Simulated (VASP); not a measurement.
# Fe3Co2 (P-6m2) in VASP: single point with PBE

Aim: the single point of Fe3Co2 with PBE.

Program: VASP 6.6.1. These are calculated values, not measurements. Logs are shortened: lines on timing, memory, paths and dates and some standing lists are left out, and cuts for length are marked.

## 1. The cell of the first run

The structure is hexagonal, space group P-6m2 (No. 187). Conventional cell: a = 2.501 Å, b = 2.501 Å, c = 20.268 Å, α = 90.00°, β = 90.00°, γ = 120.00°. Within 3.3 Å of Fe (site symmetry -6m2) lie 6 Co at 2.49 Å and 6 Fe at 2.50 Å. Fe (site symmetry 3m) has 6 Co at 2.49 Å and 6 Fe at 2.50 Å within 3.3 Å. Within 3.3 Å of Fe (site symmetry 3m) lie 9 Fe at 2.49 to 2.50 Å and 3 Co at 2.49 Å. Within 3.3 Å of Fe (site symmetry -6m2) lie 12 Fe at 2.49 to 2.50 Å. Within 3.3 Å of Co (site symmetry 3m) lie 6 Fe at 2.49 Å and 6 Co at 2.50 Å. Co (site symmetry 3m) has 6 Fe at 2.49 Å and 6 Co at 2.50 Å within 3.3 Å.

## 2. Single point, PBE, collinear spin, ferromagnetic start

Contents of INCAR:

```
SYSTEM = Fe3Co2
ALGO = Normal
EDIFF = 1E-6
ENCUT = 690
GGA = PE
GGA_COMPAT = .False.
ISIF = 2
ISMEAR = 0
ISPIN = 2
LASPH = .True.
LCHARG = .False.
LMAXMIX = 4
LORBIT = 11
LREAL = .False.
LWAVE = .False.
MAGMOM = 4 4 4 4 4 4 3 3 3 3
NBANDS = 97
NELM = 200
PREC = Accurate
SIGMA = 0.1
```

Contents of KPOINTS:

```
k-points
0
Gamma
  6 6 1
  0 0 0
```

Contents of POSCAR:

```
Fe3Co2
1.0
    2.5014578200      0.0000000000      0.0000000000
   -1.2507289100      2.1663260200      0.0000000000
    0.0000000000      0.0000000000     20.2679368200
Fe Co
6 4
Direct
    0.3333333300      0.6666666700      0.0000000000
    0.3333333300      0.6666666700      0.2000000000
    0.3333333300      0.6666666700      0.4000000000
    0.3333333300      0.6666666700      0.6000000000
    0.3333333300      0.6666666700      0.8000000000
    0.6666666700      0.3333333300      0.5000000000
    0.6666666700      0.3333333300      0.1000000000
    0.6666666700      0.3333333300      0.3000000000
    0.6666666700      0.3333333300      0.7000000000
    0.6666666700      0.3333333300      0.9000000000
```

Potentials or basis: VASP PAW PBE potentials, release 64 (Fe_sv, Co_sv).

Command:

```bash
cat potpaw_PBE.64/Fe_sv/POTCAR potpaw_PBE.64/Co_sv/POTCAR > POTCAR
mpirun -np 1 vasp_std > vasp.out
```

OUTCAR:

```text
SYSTEM = Fe3Co2
   EDIFF = 1E-6
   ENCUT = 690
   GGA = PE
   ISIF = 2
   ISMEAR = 0
   ISPIN = 2
   LASPH = .True.
   LORBIT = 11
   LREAL = .False.
   NELM = 200
   PREC = Accurate

 ion  position               nearest neighbor table
   1  0.333  0.667  0.000-   7 2.49  10 2.49   7 2.49  10 2.49   7 2.49  10 2.49
   2  0.333  0.667  0.200-   8 2.49   7 2.49   8 2.49   7 2.49   8 2.49   7 2.49
   3  0.333  0.667  0.400-   6 2.49   8 2.49   6 2.49   8 2.49   6 2.49   8 2.49
   4  0.333  0.667  0.600-   6 2.49   9 2.49   6 2.49   9 2.49   6 2.49   9 2.49
   5  0.333  0.667  0.800-   9 2.49  10 2.49   9 2.49  10 2.49   9 2.49  10 2.49
   6  0.667  0.333  0.500-   3 2.49   4 2.49   3 2.49   4 2.49   3 2.49   4 2.49
   7  0.667  0.333  0.100-   1 2.49   2 2.49   1 2.49   2 2.49   1 2.49   2 2.49
   8  0.667  0.333  0.300-   2 2.49   3 2.49   2 2.49   3 2.49   2 2.49   3 2.49
   9  0.667  0.333  0.700-   5 2.49   4 2.49   5 2.49   4 2.49   5 2.49   4 2.49
  10  0.667  0.333  0.900-   1 2.49   5 2.49   1 2.49   5 2.49   1 2.49   5 2.49

  LATTYP: Found a hexagonal cell.
 ALAT       =     2.5014578200
 C/A-ratio  =     8.1024499626

  Lattice vectors:

 A1 = (   2.5014578200,   0.0000000000,   0.0000000000)
 A2 = (  -1.2507289100,   2.1663260200,   0.0000000000)
 A3 = (   0.0000000000,   0.0000000000,  20.2679368200)

Analysis of symmetry for initial positions (statically):
=====================================================================
 Subroutine PRICEL returns:
 Original cell was already a primitive cell.

 Routine SETGRP: Setting up the symmetry group for a
 hexagonal supercell.

 Subroutine GETGRP returns: Found 12 space group operations
 (whereof 12 operations were pure point group operations)
 out of a pool of 24 trial point group operations.

The static configuration has the point symmetry D_3h.

Analysis of symmetry for dynamics (positions and initial velocities):
=====================================================================
 Subroutine PRICEL returns:
 Original cell was already a primitive cell.

 Routine SETGRP: Setting up the symmetry group for a
 hexagonal supercell.

 Subroutine GETGRP returns: Found 12 space group operations
 (whereof 12 operations were pure point group operations)
 out of a pool of 24 trial point group operations.

The dynamic configuration has the point symmetry D_3h.

Analysis of structural, dynamic, and magnetic symmetry:
=====================================================================
 Subroutine PRICEL returns:
 Original cell was already a primitive cell.

 Routine SETGRP: Setting up the symmetry group for a
 hexagonal supercell.

 Subroutine GETGRP returns: Found 12 space group operations
 (whereof 12 operations were pure point group operations)
 out of a pool of 24 trial point group operations.

The overall configuration has the point symmetry D_3h.

 Subroutine INISYM returns: Found 12 space group operations
 (whereof 12 operations are pure point group operations),
 and found     1 'primitive' translations

----------------------------------------------------------------------------------------

                                     Primitive cell

  volume of cell :     109.8314

  direct lattice vectors                    reciprocal lattice vectors
     2.501457820  0.000000000  0.000000000     0.399766885  0.230805518  0.000000000
    -1.250728910  2.166326020  0.000000000     0.000000000  0.461611037  0.000000000
     0.000000000  0.000000000 20.267936820     0.000000000  0.000000000  0.049339013

  length of vectors
     2.501457820  2.501457821 20.267936820     0.461611037  0.461611037  0.049339013

  position of ions in fractional coordinates (direct lattice)
     0.333333330  0.666666670  0.000000000
     0.333333330  0.666666670  0.200000000
     0.333333330  0.666666670  0.400000000
     0.333333330  0.666666670  0.600000000
     0.333333330  0.666666670  0.800000000
     0.666666670  0.333333330  0.500000000
     0.666666670  0.333333330  0.100000000
     0.666666670  0.333333330  0.300000000
     0.666666670  0.333333330  0.700000000
     0.666666670  0.333333330  0.900000000

  ion indices of the primitive-cell ions
[... 57 lines left out ...]
   ISTART =      0    job   : 0-new  1-cont  2-samecut
   ICHARG =      2    charge: 1-file 2-atom 10-const
   ISPIN  =      2    spin polarized calculation?
   LNONCOLLINEAR =      F non collinear calculations
   LSORBIT =      F    spin-orbit coupling
   LASPH  =      T    aspherical Exc in radial PAW
   ENCUT  =  690.0 eV  50.71 Ry    7.12 a.u.   5.36  5.36 43.41*2*pi/ulx,y,z
   NELM   =    200;   NELMIN=  2; NELMDL= -5     # of ELM steps
   EDIFF  = 0.1E-05   stopping-criterion for ELM
   LREAL  =      F    real-space projection
   EDIFFG = 0.1E-04   stopping-criterion for IOM
   NSW    =      0    number of steps for IOM
   IBRION =     -1    ionic relax: 0-MD 1-quasi-New 2-CG
   NFREE  =      0    steps in history (QN), initial steepest desc. (CG)
   ISIF   =      2    stress and relaxation
   ISYM   =      2    0-nonsym 1-usesym 2-fastsym
   POTIM  = 0.5000    time-step for ionic-motion
   TEBEG  =    0.0;   TEEND  =   0.0 temperature during run
   PSTRESS=    0.0 pullay stress
   NELECT =     164.0000    total number of electrons
   NUPDOWN=      -1.0000    fix difference up-down
   EMIN   =  10.00;   EMAX   =-10.00  energy-range for DOS
   EFERMI =   0.00;   METHOD = LEGACY
   ISMEAR =     0;   SIGMA  =   0.10  broadening in eV -4-tet -1-fermi 0-gaus
   EFERMI_NEDOS =   21; number of points for ismear=-14 and -15
   IALGO  =     38    algorithm
   IMIX   =      4    mixing-type and parameters
     AMIX     =   0.40;   BMIX     =  1.00
     AMIX_MAG =   1.60;   BMIX_MAG =  1.00
  volume/ion in A,a.u.               =      10.98        74.12
  Fermi-wavevector in a.u.,A,eV,Ry     =   1.871173  3.536004 47.637919  3.501288
  Thomas-Fermi vector in A             =   2.916828
   LORBIT       =     11    0 simple, 1 ext, 2 COOP (PROOUT), +10 PAW based schemes
   GGA     = PE    functional components
   LHFCALC =     F    Hartree Fock is set to
   AEXX    =    0.0000 exact exchange contribution
   IVDW    =     0    specifies the selected vdW correction
   LEPSILON=     F    determine dielectric tensor
   LRPA    =     F    only Hartree local field effects (RPA)
 spin polarized calculation
 Gauss-broadening in eV      SIGMA  =   0.10
  energy-cutoff  :      690.00
  volume of cell :      109.83
 maximum number of plane-waves:      4575
 NGX is ok and might be reduce to    24

 number of electron     163.9999943 magnetization      21.5702741

 Free energy of the ion-electron system (eV)
  ---------------------------------------------------
  ext. energy  EPLUGINS =         0.00000000
  ---------------------------------------------------
  free energy    TOTEN  =       -77.22180125 eV

  energy without entropy =      -77.12986992  energy(sigma->0) =      -77.17583558

 E-fermi :  12.3429     XC(G=0): -13.8757

 val. band max:       12.3347290667   @ k =   0.1667  -0.0000   0.0000
 cond. band min:      12.3578678899   @ k =   0.5000  -0.0000   0.0000
 fundamental gap:      0.0231388232
 Fermi energy:        12.3428884581

 spin component 1

 k-point     1 :       0.0000    0.0000    0.0000
  band No.  band energies     occupation
      1     -83.5903      1.00000
      2     -83.5903      1.00000
      3     -83.5516      1.00000
      4     -83.5515      1.00000
      5     -75.8277      1.00000
      6     -75.7875      1.00000
[... 668 lines left out ...]
     93      17.6306      0.00000
     94      17.8862      0.00000
 Fermi energy:        12.3428884581

 spin component 2

 k-point     1 :       0.0000    0.0000    0.0000
  band No.  band energies     occupation
      1     -81.4713      1.00000
      2     -81.4712      1.00000
      3     -81.4548      1.00000
      4     -81.4548      1.00000
      5     -72.9063      1.00000
      6     -72.8640      1.00000
[... 668 lines left out ...]
     93      18.8176      0.00000
     94      18.8619      0.00000
 [bands above 94 left out]

------------------------ aborting loop because EDIFF is reached ----------------------------------------

  FORCE on cell =-STRESS in cart. coord.  units (eV):
  Direction    XX          YY          ZZ          XY          YZ          ZX
  --------------------------------------------------------------------------------------
  -------------------------------------------------------------------------------------
  Total        6.2987470      6.2987471     11.5528871     -0.0000000      0.0000000      0.0000000
  in kB       91.8836435     91.8836436    168.5289711     -0.0000000      0.0000000      0.0000000
  external PRESSURE =     117.4320861 kB  Pullay stress =       0.0000000 kB

 VOLUME and BASIS-vectors are now :
 -----------------------------------------------------------------------------
  energy-cutoff  :      690.00
  volume of cell :      109.83
      direct lattice vectors                 reciprocal lattice vectors
     2.501457820  0.000000000  0.000000000     0.399766885  0.230805518  0.000000000
    -1.250728910  2.166326020  0.000000000     0.000000000  0.461611037  0.000000000
     0.000000000  0.000000000 20.267936820     0.000000000  0.000000000  0.049339013

 POSITION                                       TOTAL-FORCE (eV/Angst)
 -----------------------------------------------------------------------------------
     -0.00000      1.44422      0.00000        -0.000000     -0.000000     -0.000000
     -0.00000      1.44422      4.05359        -0.000000      0.000000      0.063325
     -0.00000      1.44422      8.10717         0.000000     -0.000000     -0.574141
     -0.00000      1.44422     12.16076         0.000000     -0.000000      0.574141
     -0.00000      1.44422     16.21435        -0.000000      0.000000     -0.063325
      1.25073      0.72211     10.13397        -0.000000      0.000000     -0.000000
      1.25073      0.72211      2.02679        -0.000000     -0.000000     -0.030878
      1.25073      0.72211      6.08038         0.000000      0.000000      0.032923
      1.25073      0.72211     14.18756         0.000000     -0.000000     -0.032923
      1.25073      0.72211     18.24114         0.000000     -0.000000      0.030878
 -----------------------------------------------------------------------------------
    total drift:                                0.000006     -0.000003      0.000000

  FREE ENERGIE OF THE ION-ELECTRON SYSTEM (eV)
  ---------------------------------------------------
  free  energy   TOTEN  =       -77.2218012477 eV

  energy  without entropy=      -77.1298699186  energy(sigma->0) =      -77.17583558

 total charge

# of ion       s       p       d       tot
------------------------------------------
    1        2.192   6.036   5.546  13.774
    2        2.192   6.036   5.544  13.771
    3        2.194   6.038   5.541  13.774
    4        2.194   6.038   5.541  13.774
    5        2.192   6.036   5.544  13.771
    6        2.196   6.041   5.540  13.777
    7        2.250   6.121   6.701  15.072
    8        2.250   6.121   6.703  15.074
    9        2.250   6.121   6.703  15.074
   10        2.250   6.121   6.701  15.072
--------------------------------------------------
tot         22.158  60.709  60.066 142.933

 magnetization (x)

# of ion       s       p       d       tot
------------------------------------------
    1        0.000  -0.001   2.408   2.407
    2        0.001  -0.001   2.446   2.446
    3       -0.001  -0.001   2.455   2.453
    4       -0.001  -0.001   2.455   2.453
    5        0.001  -0.001   2.446   2.446
    6       -0.002  -0.003   2.444   2.439
    7       -0.008  -0.013   1.747   1.727
    8       -0.007  -0.012   1.726   1.707
    9       -0.007  -0.012   1.726   1.707
   10       -0.008  -0.013   1.747   1.727
--------------------------------------------------
tot         -0.032  -0.058  21.601  21.511
```

It took 34 min on 1 thread of AMD EPYC 7R13 (Zen 3), shared host; peak memory 0.43 GiB.

What came out:

* Free energy: -77.2218 eV
* Pressure: 11.7 GPa
* Largest force: 0.574 eV/Å
* Net moment: 21.57 μB per cell
* Site moments: Fe +2.41, +2.45, +2.44 (equal values listed once); Co +1.73, +1.71 (equal values listed once) μB
* Valence electrons inside the program's atomic spheres: Fe 13.77, 13.78 (equal values listed once); Co 15.07

Forces on the atoms (eV/Å):
```
Fe   0.000  0.000  0.000
Fe   0.000  0.000  0.063
Fe   0.000  0.000 -0.574
Fe   0.000  0.000  0.574
Fe   0.000  0.000 -0.063
Fe   0.000  0.000  0.000
Co   0.000  0.000 -0.031
Co   0.000  0.000  0.033
Co   0.000  0.000 -0.033
Co   0.000  0.000  0.031
```

Stress tensor (GPa, compression positive):
```
 9.19  0.00  0.00
 0.00  9.19  0.00
 0.00  0.00 16.85
```

Caveat: the k points lie up to 0.48 Å⁻¹ apart; the highest band isn't always empty, so the run may have too few bands.

A closer look at the VASP input:

There is a warning in the output of the VASP run above:

```
Your highest band is occupied at some k-points! Unless you are
performing a calculation for an insulator or semiconductor, without
unoccupied bands, you have included TOO FEW BANDS!! Please increase
the parameter NBANDS in file INCAR to ensure that the highest band
is unoccupied at all k-points. It is always recommended to include
a few unoccupied bands to accelerate the convergence of
molecular-dynamics runs (even for insulators or semiconductors),
since the presence of unoccupied bands improves wavefunction
prediction and helps to suppress 'band-crossings'.
```

With 97 bands the highest one wasn't always empty. A run without an empty band can't tell whether further states should be occupied, and if they should, its results are off.

The run was repeated with this line in the INCAR, and nothing else changed:

```
NBANDS = 136
```

The warning no longer appears.

|  | first run | second run |
| --- | --- | --- |
| energy per atom, σ → 0 (eV) | -7.7176 | -7.7207 |
| pressure (GPa) | 11.74 | 9.72 |
| size of the cell's net moment (μB) | 21.57 | 21.83 |
| largest force on an atom (eV/Å) | 0.574 | 0.578 |

With the change the pressure falls by 2.02 GPa and the net moment rises by 0.26 μB. As far as this setting goes, the second run's values are the better ones. The other settings and the input cell are as before, and weren't tested.

Both runs used VASP 6.6.1, the later one in a build with local bug fixes that don't change this comparison. The second took 16 min on one core of an Intel Xeon 6975P-C, on a shared host.
